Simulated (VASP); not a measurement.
# PbO (P4/nmm) in VASP: dielectric tensor with r2SCAN

Aim: the dielectric tensor of PbO with r2SCAN.

Program: VASP 6.6.1. These are calculated values, not measurements. Logs are shortened: lines on timing, memory, paths and dates and some standing lists are left out, and cuts for length are marked.

### Step 1. The cell of the first run

The structure is tetragonal, space group P4/nmm (No. 129). The conventional cell has a = 3.980 Å, b = 3.980 Å, c = 5.001 Å, α = 90.00°, β = 90.00°, γ = 90.00°. Pb (site symmetry 4mm) has 4 O at 2.32 Å within 3.1 Å. O (site symmetry -4m2) has 4 Pb at 2.32 Å and 4 O at 2.81 Å within 3.1 Å.

### Step 2. Dielectric tensor, r2SCAN

Contents of INCAR:

```
ALGO = Normal
EDIFF = 1E-8
ENCUT = 520
ISIF = 2
ISMEAR = 0
LASPH = T
LCALCEPS = T
LCHARG = F
LMIXTAU = T
LREAL = F
LWAVE = F
METAGGA = R2SCAN
NELM = 80
PREC = Accurate
SIGMA = 0.01
```

Contents of KPOINTS:

```
k-points
0
Gamma
  6 6 4
```

Contents of POSCAR:

```
PbO
1.0
    3.9804038208      0.0000000000      0.0000000000
    0.0000000000      3.9804038208      0.0000000000
    0.0000000000      0.0000000000      5.0009105968
Pb O
2 2
Direct
    0.0000000000      0.5000000000      0.2366326960
    0.5000000000      0.0000000000      0.7633673040
    0.0000000000      0.0000000000      0.0000000000
    0.5000000000      0.5000000000      0.0000000000
```

Potentials or basis: VASP PAW PBE potentials, release 64 (Pb_d, O).

The run is started by

```sh
$ cat potpaw_PBE.64/Pb_d/POTCAR potpaw_PBE.64/O/POTCAR > POTCAR
$ mpirun -np 1 vasp_std > vasp.out
```

OUTCAR:

```text
EDIFF = 1E-8
   ENCUT = 520
   ISIF = 2
   ISMEAR = 0
   LASPH = T
   LREAL = F
   METAGGA = R2SCAN
   NELM = 80
   PREC = Accurate

 ion  position               nearest neighbor table
   1  0.000  0.500  0.237-   3 2.32   4 2.32   3 2.32   4 2.32   2 3.68   2 3.68   2 3.68   2 3.68
                             2 3.85   2 3.85   2 3.85   2 3.85
   2  0.500  0.000  0.763-   3 2.32   4 2.32   4 2.32   3 2.32   1 3.68   1 3.68   1 3.68   1 3.68
                             1 3.85   1 3.85   1 3.85   1 3.85
   3  0.000  0.000  0.000-   1 2.32   2 2.32   1 2.32   2 2.32
   4  0.500  0.500  0.000-   1 2.32   2 2.32   2 2.32   1 2.32

  LATTYP: Found a simple tetragonal cell.
 ALAT       =     3.9804038208
 C/A-ratio  =     1.2563827245

  Lattice vectors:

 A1 = (   3.9804038208,   0.0000000000,   0.0000000000)
 A2 = (   0.0000000000,   3.9804038208,   0.0000000000)
 A3 = (   0.0000000000,   0.0000000000,   5.0009105968)

Analysis of symmetry for initial positions (statically):
=====================================================================
 Subroutine PRICEL returns:
 Original cell was already a primitive cell.

 Routine SETGRP: Setting up the symmetry group for a
 simple tetragonal supercell.

 Subroutine GETGRP returns: Found 16 space group operations
 (whereof  8 operations were pure point group operations)
 out of a pool of 16 trial point group operations.

The static configuration has the point symmetry D_2d.
 The point group associated with its full space group is D_4h.

Analysis of symmetry for dynamics (positions and initial velocities):
=====================================================================
 Subroutine PRICEL returns:
 Original cell was already a primitive cell.

 Routine SETGRP: Setting up the symmetry group for a
 simple tetragonal supercell.

 Subroutine GETGRP returns: Found 16 space group operations
 (whereof  8 operations were pure point group operations)
 out of a pool of 16 trial point group operations.

The dynamic configuration has the point symmetry D_2d.
 The point group associated with its full space group is D_4h.

 Subroutine INISYM returns: Found 16 space group operations
 (whereof  8 operations are pure point group operations),
 and found     1 'primitive' translations

----------------------------------------------------------------------------------------

                                     Primitive cell

  volume of cell :      79.2325

  direct lattice vectors                    reciprocal lattice vectors
     3.980403821  0.000000000  0.000000000     0.251230791  0.000000000  0.000000000
     0.000000000  3.980403821  0.000000000     0.000000000  0.251230791  0.000000000
     0.000000000  0.000000000  5.000910597     0.000000000  0.000000000  0.199963583

  length of vectors
     3.980403821  3.980403821  5.000910597     0.251230791  0.251230791  0.199963583

  position of ions in fractional coordinates (direct lattice)
     0.000000000  0.500000000  0.236632696
     0.500000000  0.000000000  0.763367304
     0.000000000  0.000000000  0.000000000
     0.500000000  0.500000000  0.000000000

  ion indices of the primitive-cell ions
   primitive index   ion index
                 1           1
                 2           2
                 3           3
                 4           4

----------------------------------------------------------------------------------------

 KPOINTS: k-points

Automatic generation of k-mesh.
 Grid dimensions read from file:
 generate k-points for:    6    6    4

 Generating k-lattice:

  Cartesian coordinates                     Fractional coordinates (reciprocal lattice)
     0.041871798  0.000000000  0.000000000     0.166666667  0.000000000  0.000000000
     0.000000000  0.041871798  0.000000000     0.000000000  0.166666667  0.000000000
     0.000000000  0.000000000  0.049990896     0.000000000  0.000000000  0.250000000

[... 46 lines left out ...]
 SYSTEM =  unknown system
   PREC   = accura    normal or accurate (medium, high low for compatibility)
   ISTART =      0    job   : 0-new  1-cont  2-samecut
   ICHARG =      2    charge: 1-file 2-atom 10-const
   ISPIN  =      1    spin polarized calculation?
   LNONCOLLINEAR =      F non collinear calculations
   LSORBIT =      F    spin-orbit coupling
   LASPH  =      T    aspherical Exc in radial PAW
   ENCUT  =  520.0 eV  38.22 Ry    6.18 a.u.   7.40  7.40  9.30*2*pi/ulx,y,z
   NELM   =     80;   NELMIN=  2; NELMDL= -5     # of ELM steps
   EDIFF  = 0.1E-07   stopping-criterion for ELM
   LREAL  =      F    real-space projection
   EDIFFG = 0.1E-06   stopping-criterion for IOM
   NSW    =      0    number of steps for IOM
   IBRION =     -1    ionic relax: 0-MD 1-quasi-New 2-CG
   NFREE  =      0    steps in history (QN), initial steepest desc. (CG)
   ISIF   =      2    stress and relaxation
   ISYM   =      2    0-nonsym 1-usesym 2-fastsym
   POTIM  = 0.5000    time-step for ionic-motion
   TEBEG  =    0.0;   TEEND  =   0.0 temperature during run
   PSTRESS=    0.0 pullay stress
   NELECT =      40.0000    total number of electrons
   NUPDOWN=      -1.0000    fix difference up-down
   EMIN   =  10.00;   EMAX   =-10.00  energy-range for DOS
   EFERMI =   0.00;   METHOD = LEGACY
   ISMEAR =     0;   SIGMA  =   0.01  broadening in eV -4-tet -1-fermi 0-gaus
   EFERMI_NEDOS =   21; number of points for ismear=-14 and -15
   IALGO  =     38    algorithm
   IMIX   =      4    mixing-type and parameters
     AMIX     =   0.40;   BMIX     =  1.00
     AMIX_MAG =   1.60;   BMIX_MAG =  1.00
  volume/ion in A,a.u.               =      19.81       133.67
  Fermi-wavevector in a.u.,A,eV,Ry     =   1.303548  2.463349 23.119530  1.699237
  Thomas-Fermi vector in A             =   2.434543
   LORBIT       =      0    0 simple, 1 ext, 2 COOP (PROOUT), +10 PAW based schemes
   METAGGA = R2SCAN    functional components
   LHFCALC =     F    Hartree Fock is set to
   AEXX    =    0.0000 exact exchange contribution
   IVDW    =     0    specifies the selected vdW correction
   LEPSILON=     F    determine dielectric tensor
   LRPA    =     F    only Hartree local field effects (RPA)
   LRPA       =     F
 non-spin polarized calculation
 Gauss-broadening in eV      SIGMA  =   0.01
  energy-cutoff  :      520.00
  volume of cell :       79.23
 maximum number of plane-waves:      2170
 NGX is ok and might be reduce to    30
   NGX = 15   NGY = 15   NGZ = 19

 Total electronic dipole moment: p[elc]=(     0.00000    -0.00000    -0.00000 ) |e| Angst

 number of electron      39.9999997 magnetization

 Free energy of the ion-electron system (eV)
  ---------------------------------------------------
  ext. energy  EPLUGINS =         0.00000000
  ---------------------------------------------------
  free energy    TOTEN  =      -129.50035843 eV

  energy without entropy =     -129.50035843  energy(sigma->0) =     -129.50035843

 E-fermi :   5.0028     XC(G=0): -10.4722

 val. band max:        4.9395175620   @ k =   0.0000   0.0000   0.0000
 cond. band min:   10000.0000000000   @ k =   0.0000   0.0000   0.0000
 fundamental gap:   9995.0604824380
 Fermi energy:         5.0027967294

 k-point     1 :       0.0000    0.0000    0.0000
  band No.  band energies     occupation
      1     -14.5310      2.00000
      2     -13.9034      2.00000
      3     -11.6133      2.00000
      4     -11.6133      2.00000
      5     -11.5427      2.00000
      6     -11.5360      2.00000
[... 637 lines left out ...]
     23   10000.0000      0.00000
     24   10000.0000      0.00000

 [... further k-points ...]

------------------------ aborting loop because EDIFF is reached ----------------------------------------

            Ionic dipole moment: p[ion]=(   -39.80404   -39.80404     0.00000 ) |e| Angst

 Total electronic dipole moment: p[elc]=(    -0.00000     0.00000     0.02049 ) |e| Angst

 MACROSCOPIC STATIC DIELECTRIC TENSOR (including local field effects)
 ------------------------------------------------------
           6.225073    -0.000000     0.000000
           0.000000     6.225073    -0.000000
           0.000000     0.000000     5.678905
 ------------------------------------------------------

 PIEZOELECTRIC TENSOR (including local field effects) (e Angst)
          XX          YY          ZZ          XY          YZ          ZX
  --------------------------------------------------------------------------------
  x     0.00000     0.00000    -0.00000     0.00000     0.00000     0.00000
  y     0.00000     0.00000     0.00000     0.00000     0.00000     0.00000
  z     0.00000     0.00000     0.00000     0.00000     0.00000     0.00000

 PIEZOELECTRIC TENSOR (including local field effects) (C/m^2)
          XX          YY          ZZ          XY          YZ          ZX
  --------------------------------------------------------------------------------
  x     0.00000     0.00000    -0.00000     0.00000     0.00000     0.00000
  y     0.00000     0.00000     0.00000     0.00000     0.00000     0.00000
  z     0.00000     0.00000     0.00000     0.00000     0.00000     0.00000

 BORN EFFECTIVE CHARGES (including local field effects) (in |e|, cummulative output)
 ---------------------------------------------------------------------------------
 ion    1
    1     3.19272     0.00000     0.00000
    2     0.00000     3.19272     0.00000
    3     0.00000     0.00000     2.34177
 ion    2
    1     3.19272     0.00000     0.00000
    2     0.00000     3.19272     0.00000
    3     0.00000     0.00000     2.34177
 ion    3
    1    -3.19272     0.00000     0.00000
    2     0.00000    -3.19272     0.00000
    3     0.00000     0.00000    -2.34177
 ion    4
    1    -3.19272     0.00000    -0.00000
    2     0.00000    -3.19272     0.00000
    3     0.00000     0.00000    -2.34177

  FORCE on cell =-STRESS in cart. coord.  units (eV):
  Direction    XX          YY          ZZ          XY          YZ          ZX
  --------------------------------------------------------------------------------------
  -------------------------------------------------------------------------------------
  Total        0.8665632      0.8665632      0.7979967      0.0000000      0.0000000      0.0000000
  in kB       17.5229596     17.5229596     16.1364612      0.0000000      0.0000000      0.0000000
  external PRESSURE =      17.0607934 kB  Pullay stress =       0.0000000 kB

 VOLUME and BASIS-vectors are now :
 -----------------------------------------------------------------------------
  energy-cutoff  :      520.00
  volume of cell :       79.23
      direct lattice vectors                 reciprocal lattice vectors
     3.980403821  0.000000000  0.000000000     0.251230791  0.000000000  0.000000000
     0.000000000  3.980403821  0.000000000     0.000000000  0.251230791  0.000000000
     0.000000000  0.000000000  5.000910597     0.000000000  0.000000000  0.199963583

 POSITION                                       TOTAL-FORCE (eV/Angst)
 -----------------------------------------------------------------------------------
      0.00000      1.99020      1.18338        -0.000000     -0.000000      0.095454
      1.99020      0.00000      3.81753        -0.000000      0.000000     -0.095454
      0.00000      0.00000      0.00000        -0.000000      0.000000     -0.000000
      1.99020      1.99020      0.00000         0.000000     -0.000000     -0.000000
 -----------------------------------------------------------------------------------
    total drift:                                0.000000      0.000000     -0.000000

  FREE ENERGIE OF THE ION-ELECTRON SYSTEM (eV)
  ---------------------------------------------------
  free  energy   TOTEN  =      -129.5003584251 eV

  energy  without entropy=     -129.5003584251  energy(sigma->0) =     -129.50035843
```

Wall time 1.5 h (1 thread of Intel Xeon 8259CL, shared host); peak memory 0.49 GiB.

What came out:

| Quantity | Value |
| --- | --- |
| Band gap on the k mesh | 1.54 eV (least direct gap 2.69 eV) |
| Electronic dielectric tensor (diagonal) | 6.23, 6.23, 5.68 |
| Born charges (mean of the diagonal) | Pb +2.91; O -2.91 e |

Electronic dielectric tensor:
```
6.23 0.00 0.00
0.00 6.23 0.00
0.00 0.00 5.68
```

Born effective charge tensors (e):
atom 1, Pb
```
3.19 0.00 0.00
0.00 3.19 0.00
0.00 0.00 2.34
```
atom 2, Pb
```
3.19 0.00 0.00
0.00 3.19 0.00
0.00 0.00 2.34
```
atom 3, O
```
-3.19  0.00  0.00
 0.00 -3.19  0.00
 0.00  0.00 -2.34
```
atom 4, O
```
-3.19  0.00  0.00
 0.00 -3.19  0.00
 0.00  0.00 -2.34
```

Dipole moments of the cell (e·Å, modulo the quantum; the electronic one includes what the last applied field induces): ionic -39.804, -39.804, 0.000; electronic 0.000, 0.000, 0.020

Caveat: the PAW data sets were made with another functional, which shifts forces and pressure a little; spin-orbit coupling is left out, which moves the levels of the heavy elements.

Where the log of VASP gives a gap of about 10000 eV, its empty bands hold a placeholder energy. The results here don't use that gap.

A second look at the settings:

There is a warning in the output of the VASP run above:

```
One or more components of EFIELD_PEAD are too large for comfort. In
all probability, you are too near to the onset of Zener tunneling.
Possible SOLUTIONS:
) Choose a smaller electric field.
) Use a less dense grid of k-points.
```

The finite field is too strong for this gap and k mesh. Near the onset of Zener tunnelling the polarised state is no longer stable, and the response needn't be linear. A weaker field also needs a tight EDIFF, as the signal shrinks with it.

So the calculation was run again with this line in the INCAR, all else as before:

```
EFIELD_PEAD = 0.002 0.002 0.002
```

The warning no longer appears.

|  | first run | second run |
| --- | --- | --- |
| electronic dielectric constant, mean of the diagonal | 6.04 | 6.15 |
| largest Born charge in size, mean of the diagonal (e) | 2.91 | 2.95 |

With the change the largest Born charge rises by 0.04 e and the dielectric constant rises by 0.11 (1.8 %). The weaker field's signal is nearer the noise of the electronic convergence, so the difference is a guide to the uncertainty rather than a correction.

Both runs used VASP 6.6.1, the later one in a build with local bug fixes that don't change this comparison. The second took 43 min on one core of an Intel Xeon Platinum 8375C, on a shared host.
